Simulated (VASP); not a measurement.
# TePb (Fm-3m) in VASP: G0W0 quasiparticle levels with PBE

Aim: the G0W0 quasiparticle levels of TePb with PBE.

All numbers are computed with VASP 6.6.1; they aren't measurements. Logs are shortened: lines on timing, memory, paths and dates and some standing lists are left out, and cuts for length are marked.

### Step 1. The cell of the first run

The structure is cubic, space group Fm-3m (No. 225). The conventional cell has a = 6.536 Å, b = 6.536 Å, c = 6.536 Å, α = 90.00°, β = 90.00°, γ = 90.00°. Te (site symmetry m-3m) has 6 Pb at 3.27 Å within 4.3 Å. Pb (site symmetry m-3m) has 6 Te at 3.27 Å within 4.3 Å.

### Step 2. G0W0 quasiparticle levels, PBE

File POSCAR:

```
TePb
1.0
    0.0000000000      3.2678555508      3.2678555508
    3.2678555508      0.0000000000      3.2678555508
    3.2678555508      3.2678555508      0.0000000000
Te Pb
1 1
Direct
    0.5000000000      0.5000000000      0.5000000000
    0.0000000000      0.0000000000      0.0000000000
```

File INCAR.step1:

```
SYSTEM = TePb
PREC     = Accurate       ! precision mode
ENCUT    = 500            ! plane-wave cutoff, eV
EDIFF    = 1E-8           ! SCF threshold, eV
ISMEAR   = 0              ! smearing method
SIGMA    = 0.01           ! smearing width, eV
LREAL    = .False.        ! projectors in reciprocal space
LASPH    = .True.         ! aspherical terms in the spheres
NELM     = 100            ! most SCF steps
ALGO     = Normal         ! electronic algorithm
LWAVE    = .True.         ! write WAVECAR
LCHARG   = .False.        ! write CHGCAR
GGA      = PE             ! functional
```

File INCAR.step2:

```
SYSTEM = TePb
PREC     = Accurate       ! precision mode
ENCUT    = 500            ! plane-wave cutoff, eV
EDIFF    = 1E-8           ! SCF threshold, eV
ISMEAR   = 0              ! smearing method
SIGMA    = 0.01           ! smearing width, eV
LREAL    = .False.        ! projectors in reciprocal space
LASPH    = .True.         ! aspherical terms in the spheres
NELM     = 1              ! most SCF steps
ALGO     = Exact          ! electronic algorithm
LWAVE    = .True.         ! write WAVECAR
LCHARG   = .False.        ! write CHGCAR
GGA      = PE             ! functional
NBANDS   = 71             ! bands
LOPTICS  = .True.         ! frequency-dependent dielectric function
ISTART   = 1
```

File INCAR.step3:

```
SYSTEM = TePb
PREC     = Accurate       ! precision mode
ENCUT    = 500            ! plane-wave cutoff, eV
EDIFF    = 1E-8           ! SCF threshold, eV
ISMEAR   = 0              ! smearing method
SIGMA    = 0.01           ! smearing width, eV
LREAL    = .False.        ! projectors in reciprocal space
LASPH    = .True.         ! aspherical terms in the spheres
ALGO     = EVGW0          ! electronic algorithm
LWAVE    = .False.        ! write WAVECAR
LCHARG   = .False.        ! write CHGCAR
GGA      = PE             ! functional
NELMGW   = 1            
NBANDS   = 71             ! bands
ENCUTGW  = 80.0           ! cutoff of the response function
NOMEGA   = 48             ! frequency points
PRECFOCK = Fast         
ISTART   = 1            
NBANDSGW = 19
```

File KPOINTS:

```
regular mesh
0
Gamma
  2 2 2
  0 0 0
```

Potentials or basis: VASP PAW PBE potentials, release 64 (Te_GW, Pb_d_GW).

The run is started by

```console
> cat potpaw_PBE.64/Te_GW/POTCAR potpaw_PBE.64/Pb_d_GW/POTCAR > POTCAR
> cp INCAR.step1 INCAR
> mpirun -np 1 vasp_std > vasp.out
> cp INCAR.step2 INCAR
> mpirun -np 1 vasp_std > vasp.out
> cp INCAR.step3 INCAR
> mpirun -np 1 vasp_std > vasp.out
```

OUTCAR:

```text
SYSTEM = TePb
   PREC = Accurate
   ENCUT = 500
   EDIFF = 1E-8
   ISMEAR = 0
   LREAL = .False.
   LASPH = .True.
   GGA = PE
   NELMGW = 1
   ENCUTGW = 80.0
   PRECFOCK = Fast
   ISTART = 1

 ion  position               nearest neighbor table
   1  0.500  0.500  0.500-   2 3.27   2 3.27   2 3.27   2 3.27   2 3.27   2 3.27
   2  0.000  0.000  0.000-   1 3.27   1 3.27   1 3.27   1 3.27   1 3.27   1 3.27

  LATTYP: Found a face centered cubic cell.
 ALAT       =     6.5357111016

  Lattice vectors:

 A1 = (   0.0000000000,   3.2678555508,   3.2678555508)
 A2 = (   3.2678555508,   0.0000000000,   3.2678555508)
 A3 = (   3.2678555508,   3.2678555508,   0.0000000000)

Analysis of symmetry for initial positions (statically):
=====================================================================
 Subroutine PRICEL returns:
 Original cell was already a primitive cell.

 Routine SETGRP: Setting up the symmetry group for a
 face centered cubic supercell.

 Subroutine GETGRP returns: Found 48 space group operations
 (whereof 48 operations were pure point group operations)
 out of a pool of 48 trial point group operations.

The static configuration has the point symmetry O_h .

Analysis of symmetry for dynamics (positions and initial velocities):
=====================================================================
 Subroutine PRICEL returns:
 Original cell was already a primitive cell.

 Routine SETGRP: Setting up the symmetry group for a
 face centered cubic supercell.

 Subroutine GETGRP returns: Found 48 space group operations
 (whereof 48 operations were pure point group operations)
 out of a pool of 48 trial point group operations.

The dynamic configuration has the point symmetry O_h .

 Subroutine INISYM returns: Found 48 space group operations
 (whereof 48 operations are pure point group operations),
 and found     1 'primitive' translations

----------------------------------------------------------------------------------------

                                     Primitive cell

  volume of cell :      69.7941

  direct lattice vectors                    reciprocal lattice vectors
     0.000000000  3.267855551  3.267855551    -0.153005539  0.153005539  0.153005539
     3.267855551  0.000000000  3.267855551     0.153005539 -0.153005539  0.153005539
     3.267855551  3.267855551  0.000000000     0.153005539  0.153005539 -0.153005539

  length of vectors
     4.621445640  4.621445640  4.621445640     0.265013367  0.265013367  0.265013367

  position of ions in fractional coordinates (direct lattice)
     0.500000000  0.500000000  0.500000000
     0.000000000  0.000000000  0.000000000

  ion indices of the primitive-cell ions
   primitive index   ion index
                 1           1
                 2           2

----------------------------------------------------------------------------------------

 KPOINTS: regular mesh

Automatic generation of k-mesh.
 Grid dimensions read from file:
 generate k-points for:    2    2    2

 Generating k-lattice:

  Cartesian coordinates                     Fractional coordinates (reciprocal lattice)
    -0.076502770  0.076502770  0.076502770     0.500000000  0.000000000  0.000000000
     0.076502770 -0.076502770  0.076502770     0.000000000  0.500000000  0.000000000
     0.076502770  0.076502770 -0.076502770     0.000000000  0.000000000  0.500000000

  Length of vectors
     0.132506684  0.132506684  0.132506684

  Shift w.r.t. Gamma in fractional coordinates (k-lattice)
     0.000000000  0.000000000  0.000000000

 Subroutine IBZKPT returns following result:
 ===========================================

 Found      3 irreducible k-points:

 Following reciprocal coordinates:
            Coordinates               Weight
  0.000000  0.000000  0.000000      1.000000
  0.500000  0.000000  0.000000      4.000000
  0.500000  0.500000  0.000000      3.000000
   k-points           NKPTS =      3   k-points in BZ     NKDIM =      8   number of bands    NBANDS=     71
   number of dos      NEDOS =    301   number of ions     NIONS =      2
   total plane-waves  NPLWV =  46656
   dimension x,y,z NGX =    36 NGY =   36 NGZ =   36
   dimension x,y,z NGXF=    72 NGYF=   72 NGZF=   72
   ions per type =               1   1
   NGX,Y,Z   is equivalent  to a cutoff of  12.95, 12.95, 12.95 a.u.
   NGXF,Y,Z  is equivalent  to a cutoff of  25.90, 25.90, 25.90 a.u.
 SYSTEM =  TePb
   PREC   = accura    normal or accurate (medium, high low for compatibility)
   ISTART =      1    job   : 0-new  1-cont  2-samecut
   ICHARG =      0    charge: 1-file 2-atom 10-const
   ISPIN  =      1    spin polarized calculation?
   LNONCOLLINEAR =      F non collinear calculations
   LSORBIT =      F    spin-orbit coupling
   LASPH  =      T    aspherical Exc in radial PAW
   ENCUT  =  500.0 eV  36.75 Ry    6.06 a.u.   8.43  8.43  8.43*2*pi/ulx,y,z
   NELM   =     60;   NELMIN=  2; NELMDL=  0     # of ELM steps
   EDIFF  = 0.1E-07   stopping-criterion for ELM
   LREAL  =      F    real-space projection
   EDIFFG = 0.1E-06   stopping-criterion for IOM
   NSW    =      0    number of steps for IOM
   IBRION =     -1    ionic relax: 0-MD 1-quasi-New 2-CG
   NFREE  =      0    steps in history (QN), initial steepest desc. (CG)
   ISIF   =      0    stress and relaxation
   ISYM   =      3    0-nonsym 1-usesym 2-fastsym
   POTIM  = 0.5000    time-step for ionic-motion
   TEBEG  =    0.0;   TEEND  =   0.0 temperature during run
   PSTRESS=    0.0 pullay stress
   NELECT =      22.0000    total number of electrons
   NUPDOWN=      -1.0000    fix difference up-down
   EMIN   =  10.00;   EMAX   =-10.00  energy-range for DOS
   EFERMI =   0.00;   METHOD = LEGACY
   ISMEAR =     0;   SIGMA  =   0.01  broadening in eV -4-tet -1-fermi 0-gaus
   EFERMI_NEDOS =   21; number of points for ismear=-14 and -15
   IALGO  =     38    algorithm
   IMIX   =      4    mixing-type and parameters
     AMIX     =   0.40;   BMIX     =  1.00
     AMIX_MAG =   1.60;   BMIX_MAG =  1.00
  volume/ion in A,a.u.               =      34.90       235.50
  Fermi-wavevector in a.u.,A,eV,Ry     =   1.114148  2.105434 16.889262  1.241326
  Thomas-Fermi vector in A             =   2.250740
   LORBIT       =      0    0 simple, 1 ext, 2 COOP (PROOUT), +10 PAW based schemes
   GGA     = PE    functional components
   LHFCALC =     T    Hartree Fock is set to
   PRECFOCK=fast      Normal, Fast or Accurate (Low or Medium for compatibility)
   ENCUT4O =  -1.0   cutoff for four orbital integrals eV
   NKREDX  =     1    reduce k-point grid by
   NKREDY  =     1    reduce k-point grid by
   NKREDZ  =     1    reduce k-point grid by
   AEXX    =    1.0000 exact exchange contribution
   HFSCREEN=    0.0000 screening length (either q_TF or 0.3 A-1)
   HFSCREENC=   0.0000 screening length for correlation (either q_TF or 0.3 A-1)
   ENCUTFOCK=  -1.0 apply spherical cutoff to Coloumb kernel
   IVDW    =     0    specifies the selected vdW correction
   LEPSILON=     F    determine dielectric tensor
   LRPA    =     F    only Hartree local field effects (RPA)
   LRPAFORCE           =     F    calculate RPA forces
   ENCUTGW             =  80.0    cutoff for response function in eV
   ENCUTGWSOFT         =  64.0    soft cutoff for Coulomb kernel in GW response function in eV
   ENCUTLF             =  -1.0    cutoff for local field effects
   NELMGW              =     1    number of iterations in solving QP/BSE equation
   NELMHF              =     1    number of iterations in the inner HF iteration
   NKREDLFX            =     1    NKREDLFY  =   1   NKREDLFZ  =   1
 non-spin polarized calculation
 Gauss-broadening in eV      SIGMA  =   0.01
  energy-cutoff  :      500.00
  volume of cell :       69.79
 maximum number of plane-waves:      1807
 NGX is ok and might be reduce to    36
  NGX = 18; NGY = 18; NGZ = 18
   NGX = 17   NGY = 17   NGZ = 17
 maximum number of plane-waves:       116
 NGX is ok and might be reduce to    14

 QP shifts <psi_nk| G(iteration)W_0 |psi_nk>: iteration 1
 for sc-GW calculations column KS-energies equals QP-energies in previous step
 and V_xc(KS)=  KS-energies - (<T + V_ion + V_H > + <T+V_H+V_ion>^1  + <V_x>^1)

 k-point   1 :       0.0000    0.0000    0.0000
  band No.  KS-energies  QP-energies   sigma(KS)   V_xc(KS)     V^pw_x(r,r')   Z            occupation Imag(sigma)

      1    -135.9588    -163.4414     -29.1291       5.4444     -36.1981       0.7949       2.0000       1.0698
      2     -13.2741     -21.6951     -20.1700      -9.8446     -25.2890       0.8156       2.0000       0.9704
      3     -13.2741     -21.6951     -20.1700      -9.8446     -25.2890       0.8156       2.0000       0.9704
      4     -13.2741     -21.6951     -20.1700      -9.8446     -25.2890       0.8156       2.0000       0.9704
      5     -13.2703     -21.6533     -20.1939      -9.8762     -25.3712       0.8125       2.0000       0.9919
      6     -13.2703     -21.6533     -20.1939      -9.8762     -25.3712       0.8125       2.0000       0.9919
[... 11 lines left out ...]
     18      11.2003      11.3768      -7.4976      -7.7060      -3.2582       0.8467       0.0000      -0.7073
     19      11.2075      11.2747      -6.0461      -6.1258      -1.5761       0.8429       0.0000      -0.7697

 k-point   2 :       0.5000    0.0000    0.0000
  band No.  KS-energies  QP-energies   sigma(KS)   V_xc(KS)     V^pw_x(r,r')   Z            occupation Imag(sigma)

      1    -135.9586    -163.4891     -29.1291       5.4456     -36.1981       0.7963       2.0000       1.0697
      2     -13.2837     -21.6920     -20.1798      -9.8685     -25.3512       0.8154       2.0000       0.9995
      3     -13.2837     -21.6920     -20.1798      -9.8685     -25.3512       0.8154       2.0000       0.9995
      4     -13.2717     -21.6753     -20.1718      -9.8444     -25.2898       0.8137       2.0000       0.9699
      5     -13.2578     -21.6845     -20.2044      -9.8571     -25.3314       0.8144       2.0000       0.9694
      6     -13.2578     -21.6845     -20.2044      -9.8571     -25.3314       0.8144       2.0000       0.9694
[... 11 lines left out ...]
     18      13.1113      13.6678      -7.8111      -8.4758      -3.4058       0.8373       0.0000      -0.7750
     19      14.2372      14.4715      -7.5169      -7.7939      -2.7929       0.8456       0.0000      -0.9775

 k-point   3 :       0.5000    0.5000    0.0000
  band No.  KS-energies  QP-energies   sigma(KS)   V_xc(KS)     V^pw_x(r,r')   Z            occupation Imag(sigma)

      1    -135.9586    -163.4189     -29.1291       5.4460     -36.1981       0.7942       2.0000       1.0697
      2     -13.3149     -21.6710     -20.1024      -9.8790     -25.3176       0.8174       2.0000       1.0413
      3     -13.2821     -21.6860     -20.1527      -9.8402     -25.2714       0.8149       2.0000       0.9713
      4     -13.2609     -21.6646     -20.2109      -9.8792     -25.3870       0.8134       2.0000       0.9906
      5     -13.2523     -21.6630     -20.2066      -9.8525     -25.3193       0.8123       2.0000       0.9622
      6     -13.2523     -21.6630     -20.2066      -9.8525     -25.3193       0.8123       2.0000       0.9622
[... 11 lines left out ...]
     18      14.6364      15.0870      -7.4402      -7.9729      -2.8831       0.8459       0.0000      -0.9427
     19      15.3081      15.9426      -7.0244      -7.7779      -2.2041       0.8421       0.0000      -0.9547
```

Run time: 79 s. Hardware: 1 thread of Intel Xeon 6975P-C, shared host; peak memory 0.61 GiB.

Results:

| Item | Value |
| --- | --- |
| Band gap on the k mesh, mean-field level | 0.65 eV, direct |
| Quasiparticle gap | 1.32 eV |
| Least direct quasiparticle gap | 1.32 eV |

Caveat: the k points lie up to 0.83 Å⁻¹ apart; screening cutoff and mesh are small and nothing is extrapolated, so the quasiparticle values aren't converged; spin-orbit coupling is left out, which moves the levels of the heavy elements. A k mesh can miss the band edges.

A closer look at the VASP input:

There is a warning in the output of the VASP run above:

```
Automatic setting of frequency mesh for GW failed. Frequency mesh
properly not suitable for determining QP energies. Consider
increasing number of kpoints.
```

The frequency grid, with NOMEGA = 48 and OMEGAMAX left to VASP, is too coarse for a Kohn–Sham gap of 0.65 eV. The warning speaks of k-points, but it appears when OMEGAMAX/NOMEGA is more than about half the Kohn–Sham gap, and a denser frequency grid ends it on the same k mesh.

The run was repeated with these lines in the INCAR, all else as before:

```
NOMEGA = 112
OMEGAMAX = 30
```

The warning no longer appears. A third run, with NOMEGA = 208, tests whether that is enough.

|  | first run | second run | third run |
| --- | --- | --- | --- |
| quasiparticle gap (eV) | 1.32 | 1.00 | 0.97 |

The coarse grid made the gap 0.32 eV wider than the second run's. Refining further moves it by only 0.03 eV, so about 0.97 eV is the value to keep from these settings. The k mesh, the bands and the response cutoff are unchanged, so this says nothing about their convergence.

All runs used VASP 6.6.1, the later ones in a build with local bug fixes that don't change this comparison. The second took 47 s on one core of an Intel Xeon 6975P-C, on a shared host.
